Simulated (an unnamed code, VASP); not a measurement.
# TePtS: VASP beside the unnamed code, part 3 of 3

Aim: how closely do two programs agree when they are given the same cell, functional and k mesh? The cell is taken from a series of runs on this material, whose earlier steps may have relaxed, scaled, displaced or heated it; both programs get it as it stands.

VASP 6.6.1 and the unnamed code.

So far: VASP: zone-centre phonons, PBE, pair 1; the unnamed code: zone-centre phonons, PBE, pair 1; Side by side; the unnamed code: zone-centre phonons, PBE, pair 2; VASP: zone-centre phonons, PBE, pair 2; Differences.

### 8. VASP: zone-centre phonons, PBE, pair 3

Level of this step: PBE; plane waves and PAW (Pt, S, Te) (VASP).

Second derivatives magnify differences that forces hide, and they need a tight electronic threshold.

INCAR reads:

```
SYSTEM = TePtS
PREC = Accurate
ENCUT = 500
EDIFF = 1E-08
NELM = 120
ISMEAR = 0
SIGMA = 0.01
LREAL = .FALSE.
ALGO = Normal
GGA = PE
NBANDS = 17
LASPH = .TRUE.
LORBIT = 11
LWAVE = .FALSE.
LCHARG = .FALSE.
ISIF = 2
LDIPOL = .TRUE.
IDIPOL = 3
DIPOL = 0.5 0.5 0.332
LVHAR = .TRUE.
IBRION = 8
GGA_COMPAT = .FALSE.
EFERMI = MIDGAP
NELMDL = -8
KPAR = 2
```

POSCAR reads:

```
TePtS
1.0
    3.8106982977      0.0000000000      0.0000000000
   -1.9053491489      3.3991663779      0.0000000000
    0.0000000000      0.0000000000     30.0000000000
Pt S Te
1 1 1
Direct
    0.9990538583      0.9981077166      0.3348004993
    0.3313655325      0.6627310649      0.3735867672
    0.6695806092      0.3391612185      0.2882794002
```

KPOINTS reads:

```
Automatic mesh
0
Gamma
9 9 1
0 0 0
```

PAW data sets: Pt, S and Te (PBE family, release 64).

Run with:

```bash
mpirun -np 2 vasp_std
```

Numbers of over 12 decimals in the logs are rounded to 6 here.

The log of the run:

```text
[... set-up lines as in an earlier step ...]
 entering main loop
       N       E                     dE             d eps       ncg     rms          rms(c)
DAV:   1     0.165941591611E+03    0.16594E+03   -0.64918E+03   850   0.864E+02
DAV:   2     0.623833413567E+01   -0.15970E+03   -0.15088E+03  1404   0.150E+02
DAV:   3    -0.147675480042E+02   -0.21006E+02   -0.20658E+02  1085   0.682E+01
DAV:   4    -0.152151632415E+02   -0.44762E+00   -0.44655E+00  1141   0.121E+01
[...]
DAV:  30    -0.141756818634E+02   -0.17934E-07    0.20617E-10   864   0.317E-05    0.124E-05
DAV:  31    -0.141756818742E+02   -0.10798E-07    0.25186E-10   790   0.300E-05    0.595E-06
DAV:  32    -0.141756818795E+02   -0.53294E-08    0.27439E-10   815   0.164E-05
   1 F= -.14175682E+02 E0= -.14175682E+02  d E =0.000000E+00
 Linear response reoptimize wavefunctions to high precision
DAV:   1    -0.141756818811E+02   -0.16437E-08    0.30652E-10   930   0.699E-06
DAV:   2    -0.141756818812E+02   -0.33651E-10    0.30548E-10   967   0.202E-06
 Linear response DOF=           9
 Linear response progress:
[...]
RMM:   9    -0.408452837404E-01    0.64862E-07   -0.10146E-08  1543   0.269E-04    0.119E-04
RMM:  10    -0.408452524668E-01    0.31274E-07   -0.56874E-09  1567   0.852E-05    0.641E-05
RMM:  11    -0.408452436266E-01    0.88402E-08   -0.12094E-08  1532   0.681E-05    0.940E-06
 first order change of Fermi-energy   0.12343E+00
 force on displaced ion       3 direction 2 :   0.000  -8.185   0.116
 Linear response progress:
  Degree of freedom:   9/  9
       N       E                     dE             d eps       ncg     rms          rms(c)
RMM:   1    -0.774853487400E-01   -0.77485E-01    0.22085E-02  2326   0.115E+00
RMM:   2    -0.735175129010E-01    0.39678E-02   -0.28512E-03  1511   0.317E-01    0.228E-01
RMM:   3    -0.715675200115E-01    0.19500E-02   -0.12584E-02  1588   0.410E-01    0.216E-01
RMM:   4    -0.697127976914E-01    0.18547E-02   -0.14428E-03  1495   0.169E-01    0.855E-02
[...]
RMM:  24    -0.699558986357E-01   -0.18630E-07    0.47960E-09  1361   0.713E-06    0.356E-07
RMM:  25    -0.699559161539E-01   -0.17518E-07    0.62203E-09  1391   0.704E-06    0.228E-07
RMM:  26    -0.699559215782E-01   -0.54243E-08    0.35783E-09  1342   0.679E-06    0.806E-08
 first order change of Fermi-energy   0.19257E+00
 force on displaced ion       3 direction 3 :  -0.000   0.119  -9.604
 Linear response finished
```

From OUTCAR (step 8):

```text
  Total       -0.5201332     -1.6396773     -0.0915927      0.0000000      0.0031502     -0.0000000
  in kB       -2.1445041     -6.7603738     -0.3776357      0.0000000      0.0129882     -0.0000000
  external PRESSURE =      -3.0941712 kB  Pullay stress =       0.0000000 kB

 POSITION                                       TOTAL-FORCE (eV/Angst)
 -----------------------------------------------------------------------------------
      1.90535      3.39273     10.04401         0.000000     -0.000508     -0.000636
      0.00000      2.25273     11.20760        -0.000000      0.001503     -0.028073
      1.90535      1.15287      8.64838         0.000000     -0.000995      0.028709
 -----------------------------------------------------------------------------------
    total drift:                               -0.000000     -0.000187     -0.000090

[... 1 part as in an earlier step ...]

[... 1 further part left out ...]
```

### 9. The unnamed code: zone-centre phonons, PBE, pair 3

The same cell, functional and mesh now go to the unnamed code, which takes its cutoff from its data sets.

The cell is taken from a series of runs on this material, whose earlier steps may have relaxed, scaled, displaced or heated it; both programs get it as it stands.

input.yaml reads:

```yaml
crystal:
  lattice:
    - [3.8106982977, 0.0, 0.0]
    - [-1.9053491489, 3.3991663779, 0.0]
    - [0.0, 0.0, 30.0]
  atoms:
    - { symbol: Pt, position: [-0.0009461417, -0.0018922834, 0.3348004993] }
    - { symbol: S, position: [0.3313655325, 0.6627310649, 0.3735867672] }
    - { symbol: Te, position: [0.6695806092, 0.3391612185, 0.2882794002] }
  periodic: [true, true, false]
kpoints:
  mp_grid: { grid: [9, 9, 1] }
hamiltonian:
  xc: pbe
  pseudopotentials: { kind: paw, paw: { folder: soft_1 } }
scf:
  occupations: { method: fixed }
output:
  eigenvalues: true
phonons:
  method: dfpt
```

Run with:

```bash
dft run input.yaml --threads 4 --pin off --max-ram 16384MiB --backend cpu --events-out ev --progress --plain --runs-dir out
```

The log of the run:

```text
[...]
Crystal: 3 atoms, lattice volume = 388.596 Å³
Basis set: ecut = 420 eV, 7621 PW (Γ), exchange–correlation on 54×54×432 points (8 copies of the dense FFT grid, shifted against one another)
Bands: 24, of which v1, the nominal top of the filled ones, is band 20 counted from 1 (19 counted from 0)
Symmetry: 2 space group operations
k-points: 25 of 81 (time reversal used)
[...]
k-point 2: bands = [... 16 lower, -7.8377, -6.3929, -5.9957, -5.6273, -4.4731, -3.1751, -0.7551, -0.3951]
  k-point 24: bands = [... 16 lower, -7.9750, -7.2954, -7.0985, -5.8730, -4.3715, -3.6128, -0.4623, 0.5001]
[...]
ASR residual: 7.317e-5 → 0.000e0 eV/Å²; symmetrization residual: 1.843e-5 eV/Å²
  ASR residual per site (eV/Å²): 2.40e-5 7.32e-5 2.16e-5
  Γ frequencies (cm⁻¹): 0.00 0.00 0.00 164.96 166.44 177.09 222.11 236.82 278.60
[...]
[key lines of the parts left out:]
SCF converged after 15 iterations
Free energy (F): -20407.628039 eV
Fermi energy:    -5.479400 eV
```

Run time: 78 s. Hardware: 4 threads of Arm Neoverse V1, shared host; peak memory 1.3 GiB.

### 10. Side by side

What differs besides the data sets and the points named for the pairs above, as far as they apply: the data sets hold 40 valence electrons in the unnamed code (on its PAW soft_1 files) and 22 in VASP. Total energies have different zeros and are not compared.

The two programs side by side:

| quantity | unnamed code | VASP | difference |
| --- | --- | --- | --- |
| optical mode 1 (cm⁻¹) | 165.0 | 164.5 | +0.30 % |
| optical mode 2 (cm⁻¹) | 166.4 | 166.0 | +0.26 % |
| optical mode 3 (cm⁻¹) | 177.1 | 176.6 | +0.30 % |
| optical mode 4 (cm⁻¹) | 222.1 | 221.1 | +0.46 % |
| optical mode 5 (cm⁻¹) | 236.8 | 236.0 | +0.36 % |
| optical mode 6 (cm⁻¹) | 278.6 | 279.7 | -0.38 % |

Modes are paired by rising frequency, not by their patterns, so a pair may set unlike modes beside each other; they are those without the splitting of longitudinal modes. Where the cell holds vacuum, a pressure given here is an average over it and none of the material.

### 11. Results

| Quantity | Value |
| --- | --- |
| r.m.s. difference of the optical zone-centre modes, each program's sorted by frequency (zone-centre phonons, PBE, pair 1) | 0.77 cm⁻¹ |
| r.m.s. difference of the optical zone-centre modes, each program's sorted by frequency (zone-centre phonons, PBE, pair 2) | 0.88 cm⁻¹ |
| difference in optical mode 4 (zone-centre phonons, PBE, pair 2) | +0.6 % |
| r.m.s. difference of the optical zone-centre modes, each program's sorted by frequency (zone-centre phonons, PBE, pair 3) | 0.77 cm⁻¹ |

**Reading.** The r.m.s. difference of the optical zone-centre modes, each program's sorted by frequency is 0.77 cm⁻¹ (zone-centre phonons, PBE, pair 1). The data sets hold unlike numbers of valence electrons (40 in the unnamed code and 22 in VASP), so part of the differences may come from the potentials. Among the rows given in per cent, the largest difference of the zone-centre phonons, PBE, pair 2 pair is in optical mode 4, +0.6 %. How closely two codes agree says nothing of how well the functional describes the real material.

### Rerun: the dipole correction in a response run

Step 2, named below, is in an earlier part.

The input of VASP's phonon run in step 2 combines linear response (IBRION = 8) with the dipole correction (LDIPOL). VASP doesn't warn of that, but in this version the combination can spoil the modes that move atoms along the normal.

The rerun leaves the dipole correction out. Changes to INCAR:

```diff
-LDIPOL = .TRUE.
-IDIPOL = 3
-DIPOL = 0.5 0.5 0.332
-LVHAR = .TRUE.
-KPAR = 2
+KPAR = 8
```

KPAR shares the k points among the ranks. The runs side by side:

| run | LDIPOL |
| --- | --- |
| first run | on |
| rerun | off |
| finite displacements | on |

The modes in cm⁻¹, with imaginary ones negative and each column sorted, so that a row need not be the same vibration throughout:

| no. | first run | rerun | finite displacements |
| --- | --- | --- | --- |
| 1 | -3.8 | -0.1 | -0.1 |
| 2 | -0.1 | 0.0 | 0.0 |
| 3 | -0.1 | 0.0 | 0.0 |
| 4 | 165.5 | 165.5 | 165.4 |
| 5 | 166.4 | 166.4 | 166.4 |
| 6 | 177.0 | 177.7 | 177.5 |
| 7 | 227.7 | 227.7 | 227.7 |
| 8 | 237.3 | 237.3 | 237.2 |
| 9 | 282.0 | 280.7 | 280.7 |

Finite displacements (IBRION = 6) are an independent check, and do work with the dipole correction. Row by row, the rerun and that check differ by at most 0.3 cm⁻¹. Differences are taken before rounding. The first run was on 2 MPI ranks of AMD EPYC 7R43 (Zen 3), shared host. The new runs used another build of VASP 6.6.1, on 8 MPI ranks of AMD EPYC (Zen 3) in a virtual machine, shared host.

Other runs of this study shared this setting, and were rerun too (modes are numbered from the lowest):

| run | quantity | first | rerun |
| --- | --- | --- | --- |
| PBE phonon run, first cell vector 3.925 Å | mode 1 (cm⁻¹) | -3.7 | -0.1 |
|  | mode 9 (cm⁻¹) | 279.7 | 278.4 |
| PBE phonon run, first cell vector 3.811 Å (step 8) | mode 1 (cm⁻¹) | -3.7 | -0.1 |
|  | mode 9 (cm⁻¹) | 279.7 | 278.3 |

Row by row, the first run and the rerun differ by at most 3.8 cm⁻¹. The other numbers above are still those of the first settings.

[Lines on the potential files, build, host, timing and source positions are cut from VASP's logs without a mark.]

[Logs are printed without paths, hosts, clocks, repeated set-up lines and the standing remarks that a program may print on its own settings, such as how far it seeks lower states.]

[Hosts, paths, dates, database ids (printed as entryN), source tags and the programs' standing remarks are cut or masked in the printed files.]

[VASP runs that did not converge can be left out without a line of their own.]
